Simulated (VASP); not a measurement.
# Ti in VASP: a series of runs

The runs below take Ti through single point, with PBE.

Program: VASP 6.6.1. These are calculated values, not measurements. Logs are shortened: lines on timing, memory, paths and dates and some standing lists are left out, and cuts for length are marked.

**1. The cell of the first run**

The cell holds a disordered packing, 22 atoms: a = 7.405 Å, b = 7.268 Å, c = 7.433 Å, α = 95.87°, β = 91.79°, γ = 89.58°.

**2. Single point, PBE**

File INCAR:

```
  PREC = Accurate
  ENCUT = 400
  EDIFF = 1E-6
  ISMEAR = -1
  SIGMA = 0.2508
  LREAL = Auto
  LASPH = T
  NELM = 120
  ALGO = Normal
  ISIF = 2
  LWAVE = F
  LCHARG = F
  GGA = PE
  ISYM = -1
  NBANDS = 149
  GGA_COMPAT = F
```

File KPOINTS:

```
explicit points
1
Reciprocal
  0.25000000   0.25000000   0.25000000 1
```

File POSCAR:

```
Ti
1.0
    7.4036360000      0.0242520000     -0.1156530000
    0.0242520000      7.2584860000     -0.3764210000
   -0.1156530000     -0.3764210000      7.4221130000
Ti
22
Direct
    0.6710229553      0.9394896305      0.2374362185
    0.6481967289      0.7392657847      0.5451593181
    0.3689957170      0.4852199660      0.7398556781
    0.6938460561      0.3155737564      0.8638940106
    1.0122642445      0.7881417690      0.3514825912
    0.1839333429      0.8249298238      0.7111593898
    0.1077110753      0.5770660559      0.1205381663
    0.9328285963      0.4804118637      0.5652626873
    0.1327629138     -0.0982317761      0.0385201527
    0.4861963773      0.7666087019      0.8805028546
    0.3476416941      0.5537172173      0.4112328381
    0.8539852128      0.6761330589      0.9004975583
    0.4390832606      0.1058260598      0.6641516301
    0.8816471579      0.0794533708      0.5173194016
    0.2203787498      0.2253942821      0.4270905879
    0.0861324224      0.3298929004      0.8473248910
    0.6444247058      0.5920057921      0.1825916774
    0.3970103080      0.2168876649      0.0685651788
    0.8147800064      0.0173119875      0.9283670766
    0.6356597054      0.3081441750      0.4201896266
    0.9306212024      0.3020825554      0.2109564152
    0.3338714306      0.8660208841      0.3058743083
```

Potentials or basis: VASP PAW PBE potentials, release 64 (Ti_sv).

The run is started by

```bash
$ cat potpaw_PBE.64/Ti_sv/POTCAR > POTCAR
$ mpirun -np 1 vasp_std > vasp.out
```

OUTCAR:

```text
PREC = Accurate
   ENCUT = 400
   EDIFF = 1E-6
   ISMEAR = -1
   LREAL = Auto
   LASPH = T
   NELM = 120
   ISIF = 2
   GGA = PE
   ISYM = -1

 ion  position               nearest neighbor table
   1  0.671  0.939  0.237-  17 2.52  22 2.63  19 2.68  14 2.68   2 2.84   5 2.89  20 2.89
   2  0.648  0.739  0.545-  11 2.72  10 2.79  17 2.80   8 2.83   1 2.84
   3  0.369  0.485  0.740-  10 2.36  11 2.54  16 2.57  13 2.81   6 2.84   4 2.86
   4  0.694  0.316  0.864-  19 2.43  13 2.74  18 2.85   3 2.86  12 2.87  16 2.91
   5  0.012  0.788  0.351-   7 2.31  22 2.49  14 2.54   9 2.72   1 2.89   6 2.91
   6  0.184  0.825  0.711-   9 2.48  10 2.59   3 2.84  13 2.85   5 2.91
   7  0.108  0.577  0.121-   5 2.31   9 2.51  21 2.56  16 2.57  12 2.60  11 2.77  22 2.90
   8  0.933  0.480  0.565-  16 2.68  20 2.68  21 2.81  12 2.82   2 2.83
   9  0.133  0.902  0.039-  22 2.48   6 2.48   7 2.51  19 2.63   5 2.72  12 2.75
  10  0.486  0.767  0.881-   3 2.36   6 2.59   2 2.79  12 2.80  17 2.90
  11  0.348  0.554  0.411-  22 2.48   3 2.54  15 2.59   2 2.72   7 2.77  20 2.77  17 2.85
  12  0.854  0.676  0.900-  19 2.48   7 2.60   9 2.75  17 2.77  10 2.80   8 2.82   4 2.87
  13  0.439  0.106  0.664-  15 2.57   4 2.74   3 2.81   6 2.85  20 2.88
  14  0.882  0.079  0.517-   5 2.54  20 2.59   1 2.68  15 2.86
  15  0.220  0.225  0.427-  13 2.57  11 2.59  21 2.73  22 2.81  14 2.86
  16  0.086  0.330  0.847-   7 2.57   3 2.57   8 2.68   4 2.91
  17  0.644  0.592  0.183-   1 2.52  12 2.77   2 2.80  11 2.85  20 2.85  10 2.90
  18  0.397  0.217  0.069-   4 2.85
  19  0.815  0.017  0.928-   4 2.43  12 2.48   9 2.63   1 2.68  21 2.91
  20  0.636  0.308  0.420-  14 2.59   8 2.68  21 2.72  11 2.77  17 2.85  13 2.88   1 2.89
  21  0.931  0.302  0.211-   7 2.56  20 2.72  15 2.73   8 2.81  19 2.91
  22  0.334  0.866  0.306-  11 2.48   9 2.48   5 2.49   1 2.63  15 2.81   7 2.90

IMPORTANT INFORMATION: All symmetrisations will be switched off!
NOSYMM: (Re-)initialisation of all symmetry stuff for point group C_1.

----------------------------------------------------------------------------------------

                                     Primitive cell

  volume of cell :     397.7099

  direct lattice vectors                    reciprocal lattice vectors
     7.403636000  0.024252000 -0.115653000     0.135102507 -0.000343132  0.002087795
     0.024252000  7.258486000 -0.376421000    -0.000343132  0.138133954  0.007000276
    -0.115653000 -0.376421000  7.422113000     0.002087795  0.007000276  0.135120081

  length of vectors
     7.404578975  7.268280398  7.432552036     0.135119073  0.138311644  0.135317401

  position of ions in fractional coordinates (direct lattice)
     0.671022955  0.939489630  0.237436219
     0.648196729  0.739265785  0.545159318
     0.368995717  0.485219966  0.739855678
     0.693846056  0.315573756  0.863894011
     0.012264245  0.788141769  0.351482591
     0.183933343  0.824929824  0.711159390
[... 14 lines left out ...]
     0.930621202  0.302082555  0.210956415
     0.333871431  0.866020884  0.305874308

  ion indices of the primitive-cell ions
   primitive index   ion index
                 1           1
                 2           2
                 3           3
                 4           4
                 5           5
                 6           6
[... 14 lines left out ...]
                21          21
                22          22

----------------------------------------------------------------------------------------

 KPOINTS: explicit points

Read explicit list of k-points.

 Found      1 k-points:

 Following reciprocal coordinates:
            Coordinates               Weight
  0.250000  0.250000  0.250000      1.000000
   k-points           NKPTS =      1   k-points in BZ     NKDIM =      1   number of bands    NBANDS=    149
   number of dos      NEDOS =    301   number of ions     NIONS =     22
   total plane-waves  NPLWV = 110592
   dimension x,y,z NGX =    48 NGY =   48 NGZ =   48
   dimension x,y,z NGXF=    96 NGYF=   96 NGZF=   96
   ions per type =              22
   NGX,Y,Z   is equivalent  to a cutoff of  10.78, 10.98, 10.74 a.u.
   NGXF,Y,Z  is equivalent  to a cutoff of  21.55, 21.96, 21.47 a.u.
 SYSTEM =  unknown system
   PREC   = accura    normal or accurate (medium, high low for compatibility)
   ISTART =      0    job   : 0-new  1-cont  2-samecut
   ICHARG =      2    charge: 1-file 2-atom 10-const
   ISPIN  =      1    spin polarized calculation?
   LNONCOLLINEAR =      F non collinear calculations
   LSORBIT =      F    spin-orbit coupling
   LASPH  =      T    aspherical Exc in radial PAW
   ENCUT  =  400.0 eV  29.40 Ry    5.42 a.u.  12.07 11.85 12.12*2*pi/ulx,y,z
   NELM   =    120;   NELMIN=  2; NELMDL= -5     # of ELM steps
   EDIFF  = 0.1E-05   stopping-criterion for ELM
   LREAL  =      T    real-space projection
   EDIFFG = 0.1E-04   stopping-criterion for IOM
   NSW    =      0    number of steps for IOM
   IBRION =     -1    ionic relax: 0-MD 1-quasi-New 2-CG
   NFREE  =      0    steps in history (QN), initial steepest desc. (CG)
   ISIF   =      2    stress and relaxation
   ISYM   =     -1    0-nonsym 1-usesym 2-fastsym
   POTIM  = 0.5000    time-step for ionic-motion
   TEBEG  =    0.0;   TEEND  =   0.0 temperature during run
   PSTRESS=    0.0 pullay stress
   NELECT =     264.0000    total number of electrons
   NUPDOWN=      -1.0000    fix difference up-down
   EMIN   =  10.00;   EMAX   =-10.00  energy-range for DOS
   EFERMI =   0.00;   METHOD = LEGACY
   ISMEAR =    -1;   SIGMA  =   0.25  broadening in eV -4-tet -1-fermi 0-gaus
   EFERMI_NEDOS =   21; number of points for ismear=-14 and -15
   IALGO  =     38    algorithm
   IMIX   =      4    mixing-type and parameters
     AMIX     =   0.40;   BMIX     =  1.00
     AMIX_MAG =   1.60;   BMIX_MAG =  1.00
  volume/ion in A,a.u.               =      18.08       121.99
  Fermi-wavevector in a.u.,A,eV,Ry     =   1.428085  2.698689 27.748077  2.039426
  Thomas-Fermi vector in A             =   2.548185
   LORBIT       =      0    0 simple, 1 ext, 2 COOP (PROOUT), +10 PAW based schemes
   GGA     = PE    functional components
   LHFCALC =     F    Hartree Fock is set to
   AEXX    =    0.0000 exact exchange contribution
   IVDW    =     0    specifies the selected vdW correction
   LEPSILON=     F    determine dielectric tensor
   LRPA    =     F    only Hartree local field effects (RPA)
 non-spin polarized calculation
  energy-cutoff  :      400.00
  volume of cell :      397.71
 maximum number of plane-waves:      7222
 NGX is ok and might be reduce to    48
   NGX = 25   NGY = 23   NGZ = 25

 number of electron     264.0000003 magnetization

 Free energy of the ion-electron system (eV)
  ---------------------------------------------------
  ext. energy  EPLUGINS =         0.00000000
  ---------------------------------------------------
  free energy    TOTEN  =      -167.22069739 eV

  energy without entropy =     -160.23866940  energy(sigma->0) =     -163.72968340

 E-fermi :   7.7021     XC(G=0): -11.2288

 val. band max:        7.6590938304   @ k =   0.2500   0.2500   0.2500
 cond. band min:       7.7634838632   @ k =   0.2500   0.2500   0.2500
 fundamental gap:      0.1043900328
 Fermi energy:         7.7020852063

 k-point     1 :       0.2500    0.2500    0.2500
  band No.  band energies     occupation
      1     -49.3238      2.00000
      2     -49.0035      2.00000
      3     -48.9649      2.00000
      4     -48.9388      2.00000
      5     -48.9189      2.00000
      6     -48.8971      2.00000
[... 136 lines left out ...]
    143       8.2939      0.17260
    144       8.3104      0.16251
 [bands above 144 left out]

------------------------ aborting loop because EDIFF is reached ----------------------------------------

  FORCE on cell =-STRESS in cart. coord.  units (eV):
  Direction    XX          YY          ZZ          XY          YZ          ZX
  --------------------------------------------------------------------------------------
  -------------------------------------------------------------------------------------
  Total        0.3810248      6.6295109     -0.6703646      1.6857828     -0.9407166      4.7950748
  in kB        1.5349611     26.7070317     -2.7005684      6.7911878     -3.7896837     19.3169928
  external PRESSURE =       8.5138082 kB  Pullay stress =       0.0000000 kB

 VOLUME and BASIS-vectors are now :
 -----------------------------------------------------------------------------
  energy-cutoff  :      400.00
  volume of cell :      397.71
      direct lattice vectors                 reciprocal lattice vectors
     7.403636000  0.024252000 -0.115653000     0.135102507 -0.000343132  0.002087795
     0.024252000  7.258486000 -0.376421000    -0.000343132  0.138133954  0.007000276
    -0.115653000 -0.376421000  7.422113000     0.002087795  0.007000276  0.135120081

 POSITION                                       TOTAL-FORCE (eV/Angst)
 -----------------------------------------------------------------------------------
      4.96333      6.74617      1.33103        -0.090914      0.894344     -0.481163
      4.75389      5.17646      3.69299         0.312640      0.460160      0.357407
      2.65811      3.25241      5.26597         0.016854     -1.578918      0.487034
      5.04473      1.98223      6.21288         0.454360      1.254343     -0.332828
      0.06926      5.58871      2.31065        -1.859008     -0.103573      0.707634
      1.29953      5.72451      4.94651        -1.228984     -0.148285     -1.857908
[... 14 lines left out ...]
      6.87291      2.13582      1.34440        -0.482666     -0.820709     -0.326089
      2.45749      6.17896      1.90563         1.383505      0.699397      0.532328
 -----------------------------------------------------------------------------------
    total drift:                                0.002591     -0.003189      0.001779

  FREE ENERGIE OF THE ION-ELECTRON SYSTEM (eV)
  ---------------------------------------------------
  free  energy   TOTEN  =      -167.2206973933 eV

  energy  without entropy=     -160.2386694015  energy(sigma->0) =     -163.72968340
```

Run time: 4.5 min. Hardware: 1 thread of AMD EPYC 9R45 (Zen 5), shared host; peak memory 0.3 GiB.

What came out:

- Free energy: -167.2207 eV
- Pressure: 0.9 GPa
- Largest force: 2.690 eV/Å

Forces in eV/Å, atoms in the order of the input:
```
Ti  -0.091  0.894 -0.481
Ti   0.313  0.460  0.357
Ti   0.017 -1.579  0.487
Ti   0.454  1.254 -0.333
Ti  -1.859 -0.104  0.708
Ti  -1.229 -0.148 -1.858
Ti   2.254 -1.345 -0.588
Ti   0.943  0.135 -0.645
Ti   0.469  2.290  0.169
Ti   0.627  2.014  1.658
Ti  -0.703  0.147 -0.155
Ti  -0.420 -0.427 -0.435
Ti   0.571 -0.749  0.678
Ti   0.406  0.706  1.661
Ti  -0.300 -0.313 -0.284
Ti  -0.708 -1.914 -0.373
Ti   0.080 -1.310  0.208
Ti   0.015 -0.015  0.209
Ti  -0.182  0.114 -1.069
Ti  -1.560  0.008 -0.122
Ti  -0.483 -0.821 -0.326
Ti   1.384  0.699  0.532
```

Stress tensor (GPa, compression positive):
```
 0.15  0.68  1.93
 0.68  2.67 -0.38
 1.93 -0.38 -0.27
```

Levels at points of the mesh, in eV from the Fermi level:
| k point | band 130 | band 131 | band 132 | band 133 | band 134 | band 135 |
| --- | --- | --- | --- | --- | --- | --- |
| (0.25, 0.25, 0.25) | -0.15 | -0.07 | -0.04 | 0.06 | 0.08 | 0.10 |

Caveat: the atoms stand as in a frame of molecular dynamics.

**3. Single point, PBE**

File INCAR:

```
PREC     = Accurate       # precision mode
ENCUT    = 400            # plane-wave cutoff, eV
EDIFF    = 1E-6           # SCF threshold, eV
ISMEAR   = -1             # smearing method
SIGMA    = 0.2508         # smearing width, eV
LREAL    = Auto         
LASPH    = True           # aspherical terms in the spheres
NELM     = 120            # most SCF steps
ALGO     = Normal         # electronic algorithm
ISIF     = 2              # what is computed and relaxed
LWAVE    = False          # write WAVECAR
LCHARG   = False          # write CHGCAR
GGA      = PE             # functional
ISYM     = -1           
NBANDS   = 149            # bands
GGA_COMPAT= False
```

KPOINTS is that of step 2.

File POSCAR:

```
Ti
1.0
    7.4036360000      0.0242520000     -0.1156530000
    0.0242520000      7.2584860000     -0.3764210000
   -0.1156530000     -0.3764210000      7.4221130000
Ti
22
Direct
    0.6568893988      0.9598190670      0.2321818979
    0.6952604345      0.7792797646      0.5017273684
    0.3535324513      0.5297072152      0.6667621482
    0.6843585468      0.3440414017      0.8590375177
    0.9749770832      0.8477732208      0.3583705433
    0.1221657156      0.8309624254      0.6481543111
    0.1325054599      0.5303419152      0.1393915032
    0.9802786168      0.5350064260      0.4774716872
    0.1682658506     -0.1810715818     -0.0054321048
    0.5116896905      0.8065772206      0.9533632878
    0.3058442622      0.5702415954      0.3789187416
    0.8613744544      0.6972200810      0.8844120023
    0.4692990028      0.1046266463      0.6290575884
    0.8321448103      0.1945380040      0.5961212439
    0.1721946089      0.2472130139      0.4560592102
    0.0697541415      0.2776787845      0.8305148954
    0.7295048020      0.6039986990      0.1898540501
    0.4108187118      0.2359714408      0.0485243248
    0.8260655609      0.0211526117      0.8885521209
    0.5525605058      0.3469586758      0.3647920494
    0.8851385438      0.2639614666      0.2412750341
    0.3972130395      0.8949006653      0.2820410149
```

Potentials or basis: VASP PAW PBE potentials, release 64 (Ti_sv).

The run is started by

```bash
$ cat potpaw_PBE.64/Ti_sv/POTCAR > POTCAR
$ mpirun -np 1 vasp_std > vasp.out
```

Run time: 3.2 min. Hardware: 1 thread of AMD EPYC 9R45 (Zen 5), shared host; peak memory 0.3 GiB.

The run converged. Its results:

```yaml
Free_energy: -163.5397 eV
Pressure: 5.6 GPa
Largest_force: 4.283 eV/Å
```

Forces in eV/Å, atoms in the order of the input:
```
Ti   2.676  3.233 -0.854
Ti  -1.786 -1.059  3.472
Ti   0.809 -0.758  2.942
Ti  -0.485  1.370  1.209
Ti   1.645  2.019 -2.369
Ti   0.855  1.722  0.991
Ti  -0.950 -1.271 -1.550
Ti  -1.650 -1.080  1.685
Ti  -0.096  1.916 -0.324
Ti  -0.701 -0.407 -2.099
Ti   1.407  1.909 -0.638
Ti   0.040 -1.948 -0.741
Ti  -0.512 -0.617  0.804
Ti   0.068 -0.608 -2.601
Ti   1.090 -1.699 -0.415
Ti   1.136  0.611  0.437
Ti  -0.790 -1.114 -0.789
Ti  -0.843 -0.944 -0.258
Ti  -0.244  0.005  0.433
Ti   1.027 -0.693  1.300
Ti  -0.041 -0.910 -1.809
Ti  -2.656  0.321  1.174
```

Stress tensor (GPa, compression positive):
```
 5.32  1.51  1.69
 1.51  4.06 -1.24
 1.69 -1.24  7.54
```

Levels at points of the mesh, in eV from the Fermi level:
```
           k point  band 129  band 130  band 131  band 132  band 133  band 134  band 135  band 136
(0.25, 0.25, 0.25)     -0.21     -0.15     -0.11     -0.05      0.07      0.11      0.14      0.17
```

Caveat: atoms lie so close that the PAW spheres overlap strongly, which falsifies energies and pressures; the atoms stand as in a frame of molecular dynamics.

Refining the calculation:

The output of the VASP runs behind these results holds a warning:

```
Your highest band is occupied at some k-points! Unless you are
performing a calculation for an insulator or semiconductor, without
unoccupied bands, you have included TOO FEW BANDS!! Please increase
the parameter NBANDS in file INCAR to ensure that the highest band
is unoccupied at all k-points. It is always recommended to include
a few unoccupied bands to accelerate the convergence of
molecular-dynamics runs (even for insulators or semiconductors),
since the presence of unoccupied bands improves wavefunction
prediction and helps to suppress 'band-crossings'.
```

With so few bands the highest one wasn't always empty. A run without an empty band can't tell whether further states should be occupied, and if they should, its results are off.

The runs in the next table were repeated with the change shown and all else as before. The warning no longer appears. Rows with the same label are different runs.

| run | change | quantity | first run | second run |
| --- | --- | --- | --- | --- |
| Ti, PBE, 1×1×1 mesh | NBANDS 149 → 209 | energy per atom, σ → 0 (eV) | -7.4423 | -7.4384 |
| Ti, PBE, 1×1×1 mesh | NBANDS 149 → 209 | energy per atom, σ → 0 (eV) | -7.2789 | -7.2760 |

As far as this setting goes, the second runs' values are the better ones. The other settings and the input cells are as before, and weren't tested. What the text above works out from the first values needs another look.

All runs used VASP 6.6.1, the later ones in a build with local bug fixes that don't change this comparison. The second runs took 153 s to 163 s each on one core of an Intel Xeon, on a shared host.
